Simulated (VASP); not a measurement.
Write the native input for VASP 6.6.1 that does the following.

```yaml
Task: relaxation of cell and atoms
Functional: PBE
Potentials_or_basis: VASP PAW PBE potentials, release 64 (Si, Se)
Cutoff: 500 eV
k_mesh: 3 × 3 × 3
Occupations: gaussian, width 0.2 eV
Spin: no spin polarisation
Dipole_correction: no
Further_INCAR_settings: ALGO = Normal; EDIFF = 1e-07; IBRION = 2; EDIFFG = -0.08; NSW = 36; ISIF = 3
```

The structure of Si4Se3 lies in POSCAR:

```
Si4Se3
1.0
    5.3700602600      0.0000000000      0.0000000000
    0.0000000000      5.3700602600      0.0000000000
    0.0000000000      0.0000000000      5.3700602600
Si Se
4 3
Direct
    0.7206873300      0.7206873300      0.7206873300
    0.2793126700      0.2793126700      0.7206873300
    0.2793126700      0.7206873300      0.2793126700
    0.7206873300      0.2793126700      0.2793126700
    0.0000000000      0.0000000000      0.5000000000
    0.5000000000      0.0000000000      0.0000000000
    0.0000000000      0.5000000000      0.0000000000
```

The cell was built from a structure type or drawn by symmetry, and may not be a known phase.

The input as run:

INCAR

```
SYSTEM = Si4Se3
  PREC = Accurate
  ENCUT = 500
  EDIFF = 1E-7
  ISMEAR = 0
  SIGMA = 0.2
  LREAL = .FALSE.
  LASPH = .TRUE.
  NELM = 120
  ALGO = Normal
  ISIF = 3
  LWAVE = .FALSE.
  LCHARG = .FALSE.
  GGA = PE
  IBRION = 2
  NSW = 36
  EDIFFG = -0.08
  GGA_COMPAT = .FALSE.
  NELMIN = 4
```

KPOINTS

```
regular mesh
0
G
  3 3 3
  0 0 0
```

Potentials or basis: VASP PAW PBE potentials, release 64 (Si, Se).

Launch:

```bash
$ cat potpaw_PBE.64/Si/POTCAR potpaw_PBE.64/Se/POTCAR > POTCAR
$ mpirun -np 1 vasp_std > vasp.out
```

Results of the run:

| Quantity | Value |
| --- | --- |
| Relaxed volume | 19.90 Å³/atom |
| Relaxed cell | a = 5.183 Å, b = 5.183 Å, c = 5.183 Å, α = 90.00°, β = 90.00°, γ = 90.00° |
| Space group after relaxing (to 0.1 Å) | P-43m (No. 215) |
| Pressure after relaxing | 0.6 GPa |
| Largest force after relaxing | 0.080 eV/Å |

Caveat: the k points lie up to 0.40 Å⁻¹ apart in the final cell; the highest band isn't always empty, so the run may have too few bands; the relaxation stopped at a loose force limit of 0.08 eV/Å, so its end isn't a converged minimum.

Wall time 5 min on 1 thread of Intel Xeon 8259CL, on a shared host, peak memory 0.24 GiB.

Refining the calculation:

There is a warning in the output of the VASP run above:

```
Your highest band is occupied at some k-points! Unless you are
performing a calculation for an insulator or semiconductor, without
unoccupied bands, you have included TOO FEW BANDS!! Please increase
the parameter NBANDS in file INCAR to ensure that the highest band
is unoccupied at all k-points. It is always recommended to include
a few unoccupied bands to accelerate the convergence of
molecular-dynamics runs (even for insulators or semiconductors),
since the presence of unoccupied bands improves wavefunction
prediction and helps to suppress 'band-crossings'.
```

With 21 bands the highest one wasn't always empty. A run without an empty band can't tell whether further states should be occupied, and if they should, its results are off.

The run was repeated with this line in the INCAR, and nothing else changed:

```
NBANDS = 30
```

The warning no longer appears.

|  | first run | second run |
| --- | --- | --- |
| relaxed volume per atom (Å³) | 19.90 | 20.30 |
| relaxed length of the first cell vector (Å) | 5.183 | 5.219 |

With the change the relaxed volume per atom grows by 0.40 Å³ (2.0 %). A relaxation stops anywhere within its force threshold, so in a soft cell part of that change may come from there. As far as this setting goes, the second run's values are the better ones. The other settings and the input cell are as before, and weren't tested.

Both runs used VASP 6.6.1, the later one in a build with local bug fixes that don't change this comparison. The second took 144 s on one core of an Intel Xeon 6975P-C, on a shared host.
